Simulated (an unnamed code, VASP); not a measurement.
# HfO2 in two plane-wave programs, part 2 of 2

Aim: how closely do two programs agree when they are given the same cell, functional and k mesh? The cell is taken from a series of runs on this material, whose earlier steps may have relaxed, scaled, displaced or heated it; both programs get it as it stands. Other levels of theory on this material are compared in a session of their own.

VASP 6.6.1 and the unnamed code.

So far: Starting point; the unnamed code: zone-centre phonons, PBE.

## (3) VASP: zone-centre phonons, PBE

Level of this step: PBE; plane waves and PAW (Hf_pv, O) (VASP).

The same cell, functional and mesh now go to VASP, with its own data sets.

Lines of VASP's logs that name or quote its potential files are left out.

INCAR

```
SYSTEM = HfO2
PREC = Accurate
ENCUT = 600
EDIFF = 1E-08
NELM = 120
ISMEAR = 0
SIGMA = 0.01
LREAL = .FALSE.
ALGO = Normal
GGA = PE
NBANDS = 17
LASPH = .TRUE.
LORBIT = 11
LWAVE = .FALSE.
LCHARG = .FALSE.
ISIF = 2
LDIPOL = .TRUE.
IDIPOL = 3
DIPOL = 0.5 0.5 0.348
LVHAR = .TRUE.
IBRION = 8
GGA_COMPAT = .FALSE.
EFERMI = MIDGAP
NELMDL = -8
KPAR = 2
```

POSCAR

```
HfO2
1.0
    3.0246007359      0.0000000000      0.0000000000
   -1.5123003680      2.6193810736      0.0000000000
    0.0000000000      0.0000000000     28.7000000000
Hf O
1 2
Direct
    0.3333333333      0.6666666667      0.3484320557
    0.6666666667      0.3333333333      0.3896129144
    0.6666666667      0.3333333333      0.3072511970
```

KPOINTS

```
Automatic mesh
0
Gamma
12 12 1
0 0 0
```

The projector-augmented-wave data sets are Hf_pv and O (PBE family, release 64).

Run with:

```bash
> mpirun -np 2 vasp_std
```

Numbers of over 12 decimals in the logs are rounded to 6 here.

The program printed:

```text
[banner, memory and clock lines left out]
running    2 mpi-ranks, on    1 nodes
 distrk:  each k-point on    1 cores,    2 groups
 distr:  one band on    1 cores,    1 groups

 POSCAR found type information on POSCAR HfO
 POSCAR found :  2 types and       3 ions
 LDA part: xc-table for (Slater+PW92), standard interpolation
 POSCAR, INCAR and KPOINTS ok, starting setup
 FFT: planning ... GRIDC
 FFT: planning ... GRID_SOFT
 FFT: planning ... GRID
 WAVECAR not read
 entering main loop
       N       E                     dE             d eps       ncg     rms          rms(c)
DAV:   1     0.149716868137E+03    0.14972E+03   -0.11090E+04   806   0.108E+03
DAV:   2    -0.135938157047E+02   -0.16331E+03   -0.15658E+03   909   0.225E+02
DAV:   3    -0.329454995670E+02   -0.19352E+02   -0.19281E+02   800   0.815E+01
DAV:   4    -0.332642102836E+02   -0.31871E+00   -0.31755E+00   970   0.114E+01
DAV:   5    -0.332674671544E+02   -0.32569E-02   -0.32532E-02   825   0.111E+00
DAV:   6    -0.332675447901E+02   -0.77636E-04   -0.77615E-04   954   0.163E-01
DAV:   7    -0.332675475825E+02   -0.27924E-05   -0.27916E-05   921   0.286E-02
DAV:   8    -0.332675477009E+02   -0.11835E-06   -0.11839E-06   955   0.568E-03    0.556E+01
DAV:   9    -0.283100493614E+02    0.49575E+01   -0.24584E+01   726   0.349E+01    0.513E+01
DAV:  10    -0.281016451875E+02    0.20840E+00   -0.20483E+00   752   0.105E+01    0.294E+01
DAV:  11    -0.280582155807E+02    0.43430E-01   -0.31667E-01   829   0.449E+00    0.406E+00
DAV:  12    -0.280463062652E+02    0.11909E-01   -0.38199E-02   749   0.149E+00    0.182E+00
DAV:  13    -0.280459447753E+02    0.36149E-03   -0.29136E-03   929   0.408E-01    0.597E-01
DAV:  14    -0.280459684708E+02   -0.23695E-04   -0.11387E-04   873   0.862E-02    0.147E-01
[...]
DAV:  22    -0.280463218431E+02   -0.81036E-05   -0.13717E-07   947   0.120E-03    0.300E-04
DAV:  23    -0.280463277891E+02   -0.59460E-05   -0.19686E-07   877   0.114E-03    0.298E-04
DAV:  24    -0.280463296949E+02   -0.19058E-05   -0.29260E-08   834   0.480E-04    0.215E-04
DAV:  25    -0.280463308847E+02   -0.11898E-05   -0.15740E-08   733   0.365E-04    0.568E-05
DAV:  26    -0.280463311070E+02   -0.22230E-06   -0.74077E-10   754   0.133E-04    0.277E-05
DAV:  27    -0.280463311556E+02   -0.48633E-07   -0.83122E-11   523   0.621E-05    0.361E-05
DAV:  28    -0.280463311776E+02   -0.21994E-07   -0.46868E-11   577   0.520E-05    0.115E-05
DAV:  29    -0.280463311824E+02   -0.47444E-08    0.11119E-10   534   0.190E-05
   1 F= -.28046331E+02 E0= -.28046331E+02  d E =0.000000E+00
 Linear response reoptimize wavefunctions to high precision
DAV:   1    -0.280463311849E+02   -0.25245E-08    0.13158E-10   595   0.167E-05
DAV:   2    -0.280463311850E+02   -0.94587E-10    0.13381E-10   441   0.255E-06
 Linear response DOF=           4
 Linear response progress:
  Degree of freedom:   1/  4
       N       E                     dE             d eps       ncg     rms          rms(c)
RMM:   1    -0.213834075794E+00   -0.21383E+00    0.29029E+00  2970   0.103E+01
RMM:   2    -0.206483419263E+00    0.73507E-02   -0.30030E-02  3946   0.117E+00    0.116E+00
RMM:   3    -0.205780043603E+00    0.70338E-03   -0.10130E-03  4777   0.180E-01    0.658E-01
RMM:   4    -0.205029904343E+00    0.75014E-03   -0.21869E-04  5228   0.998E-02    0.193E-01
RMM:   5    -0.204817822238E+00    0.21208E-03   -0.42975E-05  5332   0.320E-02    0.234E-02
RMM:   6    -0.204828566500E+00   -0.10744E-04   -0.15311E-05  5197   0.115E-02    0.207E-02
RMM:   7    -0.204825329649E+00    0.32369E-05   -0.11761E-05  5756   0.308E-03    0.180E-02
RMM:   8    -0.204813313558E+00    0.12016E-04   -0.71544E-07  5194   0.234E-03    0.887E-03
RMM:   9    -0.204816440095E+00   -0.31265E-05   -0.65808E-06  5232   0.951E-04    0.154E-03
RMM:  10    -0.204816275393E+00    0.16470E-06   -0.33886E-07  5741   0.350E-04    0.618E-04
RMM:  11    -0.204816235314E+00    0.40079E-07    0.49419E-07  5401   0.178E-04    0.343E-05
RMM:  12    -0.204816285146E+00   -0.49832E-07    0.11155E-06  5701   0.115E-04    0.118E-04
RMM:  13    -0.204816299652E+00   -0.14505E-07    0.11137E-06  5367   0.879E-05    0.172E-05
RMM:  14    -0.204816269673E+00    0.29978E-07    0.14938E-06  5282   0.762E-05    0.119E-05
[...]
RMM:  19    -0.204816296824E+00    0.63791E-08    0.13781E-06  4056   0.656E-05    0.179E-06
RMM:  20    -0.204816293878E+00    0.29457E-08    0.13880E-06  3979   0.654E-05    0.135E-06
RMM:  21    -0.204816295459E+00   -0.15805E-08    0.13918E-06  3949   0.653E-05    0.464E-07
RMM:  22    -0.204816294384E+00    0.10743E-08    0.13750E-06  3857   0.653E-05    0.209E-07
RMM:  23    -0.204816287729E+00    0.66557E-08    0.14643E-06  3853   0.652E-05    0.144E-07
RMM:  24    -0.204816293942E+00   -0.62132E-08    0.13790E-06  3833   0.652E-05    0.125E-07
RMM:  25    -0.204816287774E+00    0.61678E-08    0.14559E-06  3838   0.652E-05    0.102E-07
RMM:  26    -0.204816294114E+00   -0.63395E-08    0.13785E-06  3788   0.652E-05    0.786E-08
 first order change of Fermi-energy  -0.76500E-04
 force on displaced ion       1 direction 1 : -15.803   0.001   0.000
 Linear response progress:
  Degree of freedom:   2/  4
       N       E                     dE             d eps       ncg     rms          rms(c)
[...]
RMM:   6    -0.289106065241E+00   -0.33741E-03   -0.36764E-03  1286   0.327E-01    0.513E-02
RMM:   7    -0.289015598060E+00    0.90467E-04   -0.30545E-04  1194   0.108E-01    0.298E-02
RMM:   8    -0.289211317581E+00   -0.19572E-03   -0.45343E-05  1228   0.339E-02    0.293E-02
[... 3 lines left out ...]
RMM:  12    -0.289478937802E+00   -0.34046E-05    0.10383E-06  1242   0.404E-03    0.262E-03
RMM:  13    -0.289486414760E+00   -0.74770E-05   -0.37357E-06  1213   0.380E-03    0.156E-03
RMM:  14    -0.289483780807E+00    0.26340E-05   -0.26318E-06  1336   0.887E-04    0.147E-03
RMM:  15    -0.289469376093E+00    0.14405E-04   -0.31645E-06  1222   0.195E-03    0.999E-04
RMM:  16    -0.289466351442E+00    0.30247E-05   -0.13702E-06  1269   0.358E-04    0.728E-04
RMM:  17    -0.289460053147E+00    0.62983E-05    0.58227E-07  1237   0.458E-04    0.107E-04
RMM:  18    -0.289458250128E+00    0.18030E-05   -0.55746E-07  1280   0.251E-04    0.100E-04
RMM:  19    -0.289457162267E+00    0.10879E-05   -0.29740E-07  1276   0.179E-04    0.481E-05
RMM:  20    -0.289456638481E+00    0.52379E-06    0.51967E-07  1291   0.153E-04    0.171E-05
RMM:  21    -0.289456555389E+00    0.83093E-07    0.34881E-07  1305   0.111E-04    0.886E-06
RMM:  22    -0.289456518430E+00    0.36958E-07    0.63644E-09  1285   0.109E-04    0.168E-06
RMM:  23    -0.289456522727E+00   -0.42970E-08    0.93958E-07  1287   0.979E-05    0.276E-06
RMM:  24    -0.289456521763E+00    0.96411E-09    0.17171E-08  1211   0.878E-05    0.276E-06
 first order change of Fermi-energy   0.94500E-01
 force on displaced ion       1 direction 3 :   0.000  -0.000 -39.004
 Linear response progress:
  Degree of freedom:   3/  4
       N       E                     dE             d eps       ncg     rms          rms(c)
RMM:   1    -0.359824831679E+00   -0.35982E+00    0.29681E-01  5836   0.387E+00
RMM:   2    -0.356369940409E+00    0.34549E-02   -0.88212E-03  3849   0.646E-01    0.665E-01
RMM:   3    -0.357710487666E+00   -0.13405E-02   -0.73795E-04  3864   0.182E-01    0.397E-01
[... 16 lines left out ...]
RMM:  20    -0.359729184436E+00   -0.79840E-10   -0.32425E-07  3600   0.117E-04    0.153E-07
RMM:  21    -0.359729184477E+00   -0.40347E-10   -0.32397E-07  3603   0.117E-04    0.153E-07
RMM:  22    -0.359729184433E+00    0.43828E-10   -0.32118E-07  3584   0.117E-04    0.163E-07
 first order change of Fermi-energy  -0.68824E-04
 force on displaced ion       2 direction 1 :  -3.926   0.004   0.003
 Linear response progress:
  Degree of freedom:   4/  4
       N       E                     dE             d eps       ncg     rms          rms(c)
RMM:   1    -0.421570171533E+00   -0.42157E+00    0.24994E-01  1578   0.415E+00
RMM:   2    -0.391692107607E+00    0.29878E-01   -0.13590E-02  1058   0.828E-01    0.911E-01
RMM:   3    -0.392089788205E+00   -0.39768E-03   -0.83476E-03   981   0.497E-01    0.571E-01
RMM:   4    -0.392408255636E+00   -0.31847E-03   -0.53630E-03   983   0.408E-01    0.354E-01
RMM:   5    -0.392464553262E+00   -0.56298E-04   -0.12783E-03  1009   0.203E-01    0.415E-02
RMM:   6    -0.392333406987E+00    0.13115E-03   -0.33545E-05  1083   0.327E-02    0.382E-02
RMM:   7    -0.392334598758E+00   -0.11918E-05   -0.35055E-06  1126   0.143E-02    0.130E-02
RMM:   8    -0.392340256461E+00   -0.56577E-05   -0.87075E-07  1119   0.380E-03    0.786E-03
RMM:   9    -0.392360069168E+00   -0.19813E-04   -0.10497E-06  1128   0.306E-03    0.295E-03
RMM:  10    -0.392382974670E+00   -0.22906E-04   -0.12390E-06  1196   0.309E-03    0.143E-03
RMM:  11    -0.392387608947E+00   -0.46343E-05   -0.46350E-07  1191   0.111E-03    0.772E-04
RMM:  12    -0.392394124482E+00   -0.65155E-05   -0.83068E-07  1222   0.204E-03    0.122E-03
RMM:  13    -0.392391556074E+00    0.25684E-05   -0.55970E-07  1239   0.801E-04    0.292E-04
RMM:  14    -0.392388317262E+00    0.32388E-05   -0.45672E-07  1253   0.529E-04    0.434E-04
[...]
RMM:  20    -0.392381862780E+00    0.54137E-07   -0.25447E-07  1251   0.135E-04    0.846E-06
RMM:  21    -0.392381904972E+00   -0.42192E-07   -0.29152E-07  1225   0.114E-04    0.389E-06
RMM:  22    -0.392381952394E+00   -0.47422E-07   -0.36394E-07  1226   0.114E-04    0.202E-06
RMM:  23    -0.392382002321E+00   -0.49927E-07   -0.61304E-07  1225   0.109E-04    0.413E-07
RMM:  24    -0.392382009652E+00   -0.73311E-08   -0.47754E-07  1179   0.106E-04    0.414E-07
RMM:  25    -0.392382020094E+00   -0.10441E-07   -0.57860E-07  1120   0.106E-04    0.210E-07
RMM:  26    -0.392382022928E+00   -0.28344E-08   -0.49125E-07  1107   0.106E-04    0.160E-07
RMM:  27    -0.392382024263E+00   -0.13348E-08   -0.44949E-07  1061   0.106E-04    0.664E-08
 first order change of Fermi-energy  -0.22471E+01
 force on displaced ion       2 direction 3 :   0.000   0.000 -20.568
 Linear response finished
```

From OUTCAR (step 3):

```text
ion  position               nearest neighbor table
   1  0.333  0.667  0.348-   2 2.11   3 2.11   2 2.11   3 2.11   2 2.11   3 2.11
   2  0.667  0.333  0.390-   1 2.11   1 2.11   1 2.11
   3  0.667  0.333  0.307-   1 2.11   1 2.11   1 2.11

  LATTYP: Found a hexagonal cell.
 ALAT       =     3.0246007359
 C/A-ratio  =     9.4888557221

 Subroutine GETGRP returns: Found 12 space group operations
 (whereof  6 operations were pure point group operations)

The static configuration has the point symmetry C_3v.
 The point group associated with its full space group is D_3h.

 Found     19 irreducible k-points:

   k-points           NKPTS =     19   k-points in BZ     NKDIM =     19   number of bands    NBANDS=     17

   dimension x,y,z NGX =    24 NGY =   24 NGZ =  240
   dimension x,y,z NGXF=    48 NGYF=   48 NGZF=  480

   ENCUT  =  600.0 eV  44.10 Ry    6.64 a.u.   6.04  6.04 57.32*2*pi/ulx,y,z

   NELECT =      22.0000    total number of electrons

 k-points in reciprocal lattice and weights: Automatic mesh
   0.00000000  0.00000000  0.00000000       0.007
   0.08333333 -0.00000000  0.00000000       0.042
   0.16666667  0.00000000  0.00000000       0.042
   0.25000000  0.00000000  0.00000000       0.042
   0.33333333  0.00000000  0.00000000       0.042
   0.41666667  0.00000000  0.00000000       0.042
   0.50000000  0.00000000  0.00000000       0.021
   0.08333333  0.08333333  0.00000000       0.042
   0.16666667  0.08333333  0.00000000       0.083
[...]
0.33333333  0.25000000  0.00000000       0.083
   0.33333333  0.33333333  0.00000000       0.014

 dipolmoment           0.000000      0.000000     -0.000000 electrons x Angstroem

 average (electrostatic) potential at core
       1 -47.7834       2 -80.3765       3 -80.3765

  Total        3.4956123      3.4956123     -0.4820316     -0.0000000      0.0000000      0.0000000
  in kB       24.6311793     24.6311793     -3.3965455     -0.0000000      0.0000000      0.0000000
  external PRESSURE =      15.2886043 kB  Pullay stress =       0.0000000 kB

  energy-cutoff  :      600.00
  volume of cell :      227.38
      direct lattice vectors                 reciprocal lattice vectors
     3.024600736  0.000000000  0.000000000     0.330622151  0.190884788  0.000000000
    -1.512300368  2.619381074  0.000000000     0.000000000  0.381769575  0.000000000
     0.000000000  0.000000000 28.700000000     0.000000000  0.000000000  0.034843206

 POSITION                                       TOTAL-FORCE (eV/Angst)
 -----------------------------------------------------------------------------------
     -0.00000      1.74625     10.00000        -0.000000      0.000000      0.000000
      1.51230      0.87313     11.18189         0.000000     -0.000000     -0.168131
      1.51230      0.87313      8.81811         0.000000      0.000000      0.168131
 -----------------------------------------------------------------------------------
    total drift:                               -0.000000      0.000000     -0.000003

 Eigenvectors and eigenvalues of the dynamical matrix
 ----------------------------------------------------

   1 f  =   20.578833 THz   129.300618 2PiTHz  686.435965 cm-1    85.107174 meV
             X         Y         Z           dx          dy          dz
     -0.000000  1.746254 10.000000     0.000000   -0.000000    0.000000
      1.512300  0.873127 11.181891    -0.000000    0.000000   -0.707107
      1.512300  0.873127  8.818109    -0.000000    0.000000    0.707107

   2 f  =   16.117136 THz   101.266951 2PiTHz  537.609782 cm-1    66.655088 meV
             X         Y         Z           dx          dy          dz
     -0.000000  1.746254 10.000000     0.000000   -0.000000    0.458408
      1.512300  0.873127 11.181891    -0.000000    0.000000   -0.628435
      1.512300  0.873127  8.818109    -0.000000    0.000000   -0.628435

   3 f  =   11.928029 THz    74.946015 2PiTHz  397.876211 cm-1    49.330341 meV
             X         Y         Z           dx          dy          dz
     -0.000000  1.746254 10.000000    -0.260266    0.290431    0.000000
      1.512300  0.873127 11.181891     0.434539   -0.484904   -0.000000
      1.512300  0.873127  8.818109     0.434539   -0.484904   -0.000000

   4 f  =   11.928029 THz    74.946015 2PiTHz  397.876211 cm-1    49.330341 meV
             X         Y         Z           dx          dy          dz
     -0.000000  1.746254 10.000000    -0.290431   -0.260266   -0.000000
      1.512300  0.873127 11.181891     0.484904    0.434539    0.000000
      1.512300  0.873127  8.818109     0.484904    0.434539   -0.000000

   5 f/i=    0.001037 THz     0.006513 2PiTHz    0.034574 cm-1     0.004287 meV
             X         Y         Z           dx          dy          dz
     -0.000000  1.746254 10.000000    -0.597729    0.700451   -0.000000
      1.512300  0.873127 11.181891    -0.179004    0.209766   -0.000000
      1.512300  0.873127  8.818109    -0.179004    0.209766   -0.000000

   6 f/i=    0.001037 THz     0.006513 2PiTHz    0.034574 cm-1     0.004287 meV
             X         Y         Z           dx          dy          dz
     -0.000000  1.746254 10.000000    -0.700451   -0.597729    0.000000
      1.512300  0.873127 11.181891    -0.209766   -0.179004    0.000000
      1.512300  0.873127  8.818109    -0.209766   -0.179004    0.000000

   7 f/i=    0.836928 THz     5.258577 2PiTHz   27.916928 cm-1     3.461256 meV
             X         Y         Z           dx          dy          dz
     -0.000000  1.746254 10.000000    -0.000000   -0.000000   -0.000000
      1.512300  0.873127 11.181891    -0.526492   -0.472024   -0.000000
      1.512300  0.873127  8.818109     0.526492    0.472024   -0.000000

   8 f/i=    0.836928 THz     5.258577 2PiTHz   27.916928 cm-1     3.461256 meV
             X         Y         Z           dx          dy          dz
     -0.000000  1.746254 10.000000     0.000000   -0.000000    0.000000
      1.512300  0.873127 11.181891    -0.472024    0.526492    0.000000
      1.512300  0.873127  8.818109     0.472024   -0.526492    0.000000

   9 f/i=    1.221983 THz     7.677944 2PiTHz   40.760955 cm-1     5.053712 meV
             X         Y         Z           dx          dy          dz
     -0.000000  1.746254 10.000000    -0.000000   -0.000000   -0.888742
      1.512300  0.873127 11.181891     0.000000    0.000000   -0.324143
      1.512300  0.873127  8.818109    -0.000000   -0.000000   -0.324143

 ELASTIC MODULI CONTR FROM IONIC RELAXATION (kBar)
 Direction    XX          YY          ZZ          XY          YZ          ZX
 --------------------------------------------------------------------------------
 XX         -48.7353    -26.3848   -144.4253      0.0000     -0.0000      0.0000
 YY         -26.3848    -48.7353   -144.4253      0.0000      0.0000      0.0000
 ZZ        -144.4253   -144.4253   -555.3420      0.0000      0.0000      0.0000
 XY           0.0000      0.0000      0.0000    -11.1752      0.0000     -0.0000
 YZ          -0.0000      0.0000      0.0000      0.0000     -0.0000     -0.0000
 ZX           0.0000      0.0000      0.0000     -0.0000     -0.0000      0.0000
 --------------------------------------------------------------------------------

 vacuum level on the upper side and lower side of the slab         1.738         1.738
```

Energies printed during the response cycles are not total energies of the cell.

## (4) Side by side

Known differences besides the potentials themselves: fixed occupations in the unnamed code, narrow Gaussian smearing in VASP; the unnamed code cuts the interaction across the vacuum, VASP repeats the sheet with a dipole correction (LDIPOL); the data sets hold 38 valence electrons in the unnamed code (on its PAW soft_1 files) and 22 in VASP; the cutoff is 420 eV in the unnamed code and 600 eV in VASP. Total energies have different zeros and are not compared.

The two programs side by side:

| quantity | unnamed code | VASP | difference |
| --- | --- | --- | --- |
| frequency 8 of the sorted lists (cm⁻¹) | 580.2 | 537.6 | +42.6 |

That frequency is where the two lists differ most. Here are all the zone-centre modes by rising frequency (cm⁻¹; imaginary ones negative). Three are rigid translations and should lie at zero:

| program | modes |
| --- | --- |
| unnamed code | 0.0, 0.0, 0.0, 14.7, 14.7, 401.5, 401.5, 580.2, 687.2 |
| VASP | -40.8, -27.9, -27.9, 0.0, 0.0, 397.9, 397.9, 537.6, 686.4 |

Not compared: the zone-centre modes one by one (VASP has an acoustic mode far from zero). Where the cell holds vacuum, a pressure given here is an average over it and none of the material.

## (5) What came out

| Item | Value |
| --- | --- |
| difference in frequency 8 of the sorted lists (zone-centre phonons, PBE) | 43 cm⁻¹ |

The difference in frequency 8 of the sorted lists is 43 cm⁻¹ (zone-centre phonons, PBE). The data sets hold unlike numbers of valence electrons (38 in the unnamed code and 22 in VASP), so part of the differences may come from the potentials. What causes the difference of the zone-centre phonons, PBE pair stays open here. 4 further pairs of this series are not shown here. How closely two codes agree says nothing of how well the functional describes the real material.

## Going back: the dipole correction in a response run

The input of VASP's phonon run in step 3 combines linear response (IBRION = 8) with the dipole correction (LDIPOL). VASP doesn't warn of that, but in this version the combination can spoil the modes that move atoms along the normal. The modes show it: a free slab can be moved in any direction at no cost, so three of them must be zero, yet only two lie within 10 cm⁻¹ of zero.

The rerun leaves the dipole correction out. Changes to INCAR:

```diff
-LDIPOL = .TRUE.
-IDIPOL = 3
-DIPOL = 0.5 0.5 0.348
-LVHAR = .TRUE.
-KPAR = 2
+KPAR = 4
```

KPAR shares the k points among the ranks. The runs side by side:

| run | LDIPOL |
| --- | --- |
| first run | on |
| rerun | off |
| finite displacements | on |

The modes in cm⁻¹, with imaginary ones negative and each column sorted, so that a row need not be the same vibration throughout:

| no. | first run | rerun | finite displacements | unnamed code, unchanged |
| --- | --- | --- | --- | --- |
| 1 | -40.8 | -27.9 | -29.7 | 0.0 |
| 2 | -27.9 | -27.9 | -29.7 | 0.0 |
| 3 | -27.9 | -0.1 | -0.1 | 0.0 |
| 4 | 0.0 | 0.0 | -0.1 | 14.7 |
| 5 | 0.0 | 0.0 | 0.0 | 14.7 |
| 6 | 397.9 | 397.9 | 398.0 | 401.5 |
| 7 | 397.9 | 397.9 | 398.0 | 401.5 |
| 8 | 537.6 | 574.0 | 578.6 | 580.2 |
| 9 | 686.4 | 685.7 | 685.9 | 687.2 |

Finite displacements (IBRION = 6) are an independent check, and do work with the dipole correction. Row by row, the rerun and that check differ by at most 4.6 cm⁻¹. The first run was on 2 MPI ranks of Intel Xeon 6975P-C (Granite Rapids), shared host. The new runs used another build of VASP 6.6.1, on 4 MPI ranks of AMD EPYC (Zen 3) in a virtual machine, shared host.

Row by row, the first run and the rerun differ most at no. 1 (-40.8 against -27.9 cm⁻¹), no. 3 (-27.9 against -0.1 cm⁻¹) and no. 8 (537.6 against 574.0 cm⁻¹). Row by row, the rerun and the unnamed code differ most at no. 1 (-27.9 against 0.0 cm⁻¹), no. 2 (-27.9 against 0.0 cm⁻¹) and no. 4 (0.0 against 14.7 cm⁻¹). These values supersede the first ones. Other numbers and conclusions above still rest on the first settings, and may be off too.

[Lines on the potential files, build, host, timing and source positions are cut from VASP's logs without a mark.]

[Logs are printed without paths, hosts, clocks, repeated set-up lines and the standing remarks that a program may print on its own settings, such as how far it seeks lower states.]

[Hosts, paths, dates, database ids (printed as entryN), source tags and the programs' standing remarks are cut or masked in the printed files.]

[VASP runs that did not converge can be left out without a line of their own.]
